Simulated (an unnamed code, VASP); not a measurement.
## Te2Pt in two plane-wave programs

One calculation is typed for both programs; each brings its own data sets. How far apart do they land? The cell is taken from a series of runs on this material, whose earlier steps may have relaxed, scaled, displaced or heated it; both programs get it as it stands.

Method: plane waves, with VASP 6.6.1 beside it; LDA, in the unnamed code.

### Step 1. Set-up

The cell holds 3 atoms: 1 Pt and 2 Te. Its edges and angles: a = 4.134 Å, b = 3.988 Å, c = 30.424 Å, α = 90.0°, β = 90.0°, γ = 121.2°. Vacuum lies along c.

### Step 2. The unnamed code: zone-centre phonons, LDA, pair 1

The unnamed code runs on its PAW soft_1 files.

Second derivatives magnify differences that forces hide, and they need a tight electronic threshold.

Contents of input.yaml:

```yaml
crystal:
  lattice:
    - [4.1343741479, 0.0, 0.0]
    - [-2.0671870739, 3.4099743245, 0.0]
    - [0.0, 0.0, 30.424]
  atoms:
    - { symbol: Pt, position: [0.0, 0.0, 0.328687878] }
    - { symbol: Te, position: [0.3378732391, 0.6757464783, 0.3721740385] }
    - { symbol: Te, position: [0.6621267609, 0.3242535217, 0.2852017175] }
  periodic: [true, true, false]
kpoints:
  mp_grid: { grid: [9, 9, 1] }
hamiltonian:
  xc: lda
  pseudopotentials: { kind: paw, paw: { folder: soft_1 }, xc_functional: pbe }
scf:
  occupations: { method: fixed }
output:
  eigenvalues: true
phonons:
  method: dfpt
```

Launch:

```console
dft run input.yaml --threads 4 --pin off --max-ram 16384MiB --backend cpu --events-out ev --progress --plain --runs-dir out
```

Numbers of over 12 decimals in the logs are rounded to 6 here.

What it wrote:

```text
Warning: crystal.symmetry: narrowed to the stabiliser of the run's FFT grids — unitary ops 4 → 2. A phonons.method: dfpt run fills in the rows of the dynamical matrix that it does not solve by its symmetry operations, which is exact only for operations that map its FFT grids onto themselves: filled in by any other, the frequencies could depend on the order in which like atoms are typed, or, by more than the grids' own error, on where the crystal sits among the grids' points. Excluded: 2 operations. The run can therefore solve more perturbations, solve them on more k-points, or both, and cost more. [rest of the remark cut]
Engine: dft, aarch64-unknown-linux-gnu
Pseudopotentials: kind: paw
Pseudopotential: Pt, paw, valence charge 18, recommended cutoff 420 eV (normal), soft_1/Pt.paw
Pseudopotential: Te, paw, valence charge 16, recommended cutoff 420 eV (normal), soft_1/Te.paw
Functional definition: SPW92
  exchange = slater_x
  correlation = pw_c
Crystal: 3 atoms, lattice volume = 428.921 Å³
Basis set: ecut = 420 eV, 8405 PW (Γ), exchange–correlation on 60×60×432 points (8 copies of the dense FFT grid, shifted against one another)
Bands: 30, of which v1, the nominal top of the filled ones, is band 25 counted from 1 (24 counted from 0)
Symmetry: 4 space group operations
k-points: 25 of 81 (irreducible under 2 space group operations, time reversal used)
Non-local potential: Pt, projectors of the file, l = 0: 3, l = 1: 2, l = 2: 2, l = 3: 1
Non-local potential: Te, projectors of the file, l = 0: 2, l = 1: 2, l = 2: 2, l = 3: 1
PAW form: soft (Blöchl's): semilocal exchange-correlation on the pseudo side does not see the compensation charge
PAW frozen core: Pt, regenerated for the run's functional, and the local potential with it (the file was generated under x = pbe(κ = 0.804, μ = 0.219515), c = pbe(β = 0.066725))
PAW frozen core: Te, regenerated for the run's functional, and the local potential with it (the file was generated under x = pbe(κ = 0.804, μ = 0.219515), c = pbe(β = 0.066725))
PAW one-centre angular grid: Pt, 590 points (default); XC on 64 Gauss nodes
PAW one-centre angular grid: Te, 590 points (default); XC on 64 Gauss nodes
Initial density: superposition of atomic densities (neutral atoms: chi_scale 0, normalization atom)
Initial wavefunctions: pseudopotential atomic-orbital guess
Functional: x = slater, c = lda
SCF iter   1: F=—  HF=-25902.169004 eV  |F-HF|=—  |Δ(HF+E_count)|=         —  Δρ=2.48e-2  dr2=2.49e0  ethr=3.10e-3  ⟨swp⟩=7.3  Hψ=3529  notcnv=0  defer=73
preconditioner: auto → Resta (q_TF=auto, 1.907 Å⁻¹)  ε∞=2.0  [insulator: Δε(μ)=1.018 eV  Ē_g=8.497 eV  n_scr=56 (ndim 8)  ℏωp=8.4 eV  f_vac=0.777  ε∞_Penn≈2.0  vacuum switching on, ρ_ref=5.2e-3 e/Å³]
SCF iter   2: F=—  HF=-25901.963576 eV  |F-HF|=—  |Δ(HF+E_count)|=   2.05e-1  Δρ=1.42e-2  dr2=1.90e0  ethr=3.10e-3  ⟨swp⟩=4.0  Hψ=1949  notcnv=0  defer=75
SCF iter   3: F=—  HF=-25901.622618 eV  |F-HF|=—  |Δ(HF+E_count)|=   3.41e-1  Δρ=6.55e-3  dr2=9.61e-2  ethr=3.10e-3  ⟨swp⟩=3.1  Hψ=1368  notcnv=0  defer=74
SCF iter   4: F=—  HF=-25901.593781 eV  |F-HF|=—  |Δ(HF+E_count)|=   2.88e-2  Δρ=8.72e-4  dr2=1.87e-3  ethr=1.92e-4  ⟨swp⟩=3.2  Hψ=1370  notcnv=0  defer=75
SCF iter   5: F=—  HF=-25901.593679 eV  |F-HF|=—  |Δ(HF+E_count)|=   1.02e-4  Δρ=2.09e-4  dr2=1.16e-4  ethr=3.73e-6  ⟨swp⟩=3.2  Hψ=1716  notcnv=0  defer=75
SCF iter   6: F=—  HF=-25901.593672 eV  |F-HF|=—  |Δ(HF+E_count)|=   7.88e-6  Δρ=4.09e-5  dr2=9.35e-6  ethr=2.31e-7  ⟨swp⟩=4.1  Hψ=1829  notcnv=0  defer=75
SCF iter   7: F=—  HF=-25901.593680 eV  |F-HF|=—  |Δ(HF+E_count)|=   8.64e-6  Δρ=7.52e-6  dr2=2.60e-7  ethr=1.87e-8  ⟨swp⟩=3.6  Hψ=1537  notcnv=0  defer=75
SCF iter   8: F=—  HF=-25901.593785 eV  |F-HF|=—  |Δ(HF+E_count)|=   1.05e-4  Δρ=2.18e-6  dr2=2.77e-8  ethr=5.19e-10  ⟨swp⟩=3.1  Hψ=1549  notcnv=0  defer=74
SCF iter   9: F=—  HF=-25901.593785 eV  |F-HF|=—  |Δ(HF+E_count)|=   4.05e-9  Δρ=5.15e-7  dr2=1.41e-9  ethr=5.55e-11  ⟨swp⟩=3.0  Hψ=1494  notcnv=0  defer=74
SCF iter  10: F=-25901.593785 eV  HF=-25901.593785 eV  |F-HF|=2.62e-10  |Δ(HF+E_count)|=   1.14e-9  Δρ=6.53e-8  dr2=2.52e-11  ethr=1.00e-12  ⟨swp⟩=31.6  Hψ=8813  notcnv=0
SCF 1 converged in 10 iterations: F = -25901.593785 eV  dr2 = 2.52e-11
  greatest PAW one-centre occupation: 1.000 electrons in one spin orbital (limit 2), on the Pt atom at site 0 (counted from 0), in its partial waves of l = 0
DFPT response loops at Γ: preconditioner auto → none (the input reference at scf.mixing.eps_inf says where Resta's filter doesn't serve); β = 0.50; Broyden in place of MSR1
SCF converged after 10 iterations
Free energy (F): -25901.593785 eV
Harris-Foulkes:  -25901.593785 eV  (|F-HF|=2.62e-10)
Internal energy: -25901.593785 eV  (E = F + TS)
E sigma→0 (E₀):  -25901.593785 eV
Fermi energy:    -4.935310 eV
--- Per-component energies (eV) ---
  E_band       = -1609.086695
  E_kinetic    = 944.515559
  E_local      = -105615.257344  (includes V_loc(G=0)·N_el)
  E_nonlocal   = 352.930453
  E_hartree    = 52153.014555
  E_xc         = -475.209660
  E_vxc        = -476.514246  (∫ρ·V_xc dr)
  E_paw        = -18244.426161  (= ΣΔE_a)
  E_vpaw       = -1120.791117  (= ΣTr[D̂ρ^β])
  E_aug_tail   = 0.001205  (compensation charges beyond the density's cutoff)
  E_ewald      = 44981.016416
  E_core_change = 1.821192  (= ΣΔE_core)
  E_smearing   = -0.000000  (= −TS)
  E_closure    = -0.000000  (closes the sum)
  Σ components = -25901.593785   (vs F -25901.593785, Δ=0.00e0)
--- Band table (eV; the first three rows and the last of 25) ---
  k-point 0: bands = [... 21 lower, -6.8249, -5.6502, -5.3193, -4.9353, -2.6987, -2.6772, -1.1751 (-1.1752°), -1.0690, ... 1 higher]
  k-point 1: bands = [... 21 lower, -7.0849, -5.4525, -5.4465, -5.3160, -3.4997, -2.8804, -0.7703 (-0.7705°), -0.5768, ... 1 higher]
  k-point 2: bands = [... 21 lower, -7.6015, -6.0874, -5.9216, -5.0608, -4.3512, -3.0674, -1.1529 (-1.1529°), -0.1255, ... 1 higher]
  k-point 24: bands = [... 21 lower, -8.1663, -6.9815, -6.9242, -5.7730, -4.1038, -3.5050, -0.2244 (-0.2244°), 0.2470, ... 1 higher]
  ° read free of the cell's end (the report's vacuum.weakly_bound_levels)
--- Phonons (Γ-DFPT): 9 representative perturbations + reference, on 25 of 81 k-points (Σ response iterations 40) ---
  ASR residual: 1.150e-4 → 0.000e0 eV/Å²; symmetrization residual: 7.995e-5 eV/Å²
  The last average, over the group as it would stand without the narrowing to the FFT grids, took up to 2.205e-5 eV/Å² of the zone centre's force constants
  ASR residual per site (eV/Å²): 1.15e-4 7.50e-5 4.06e-5
  Γ frequencies (cm⁻¹): 0.00 0.00 0.00 126.47 134.45 155.44 166.98 171.44 183.07
  non-analytic LO–TO correction: not included (Born effective charges unavailable; polar crystals: no LO–TO splitting at Γ)
```

The job ended after 1.8 min (4 threads of Arm Neoverse V2, shared host; peak memory 1.4 GiB).

The column dr2 measures how far the density is from self-consistency, as an energy; F and HF (Harris–Foulkes) agree once it is small.

(Part 1 of 3 ends here.)

[Lines on the potential files, build, host, timing and source positions are cut from VASP's logs without a mark.]

[Logs are printed without paths, hosts, clocks, repeated set-up lines and the standing remarks that a program may print on its own settings, such as how far it seeks lower states.]

[Hosts, paths, dates, database ids (printed as entryN), source tags and the programs' standing remarks are cut or masked in the printed files.]

[VASP runs that did not converge can be left out without a line of their own.]
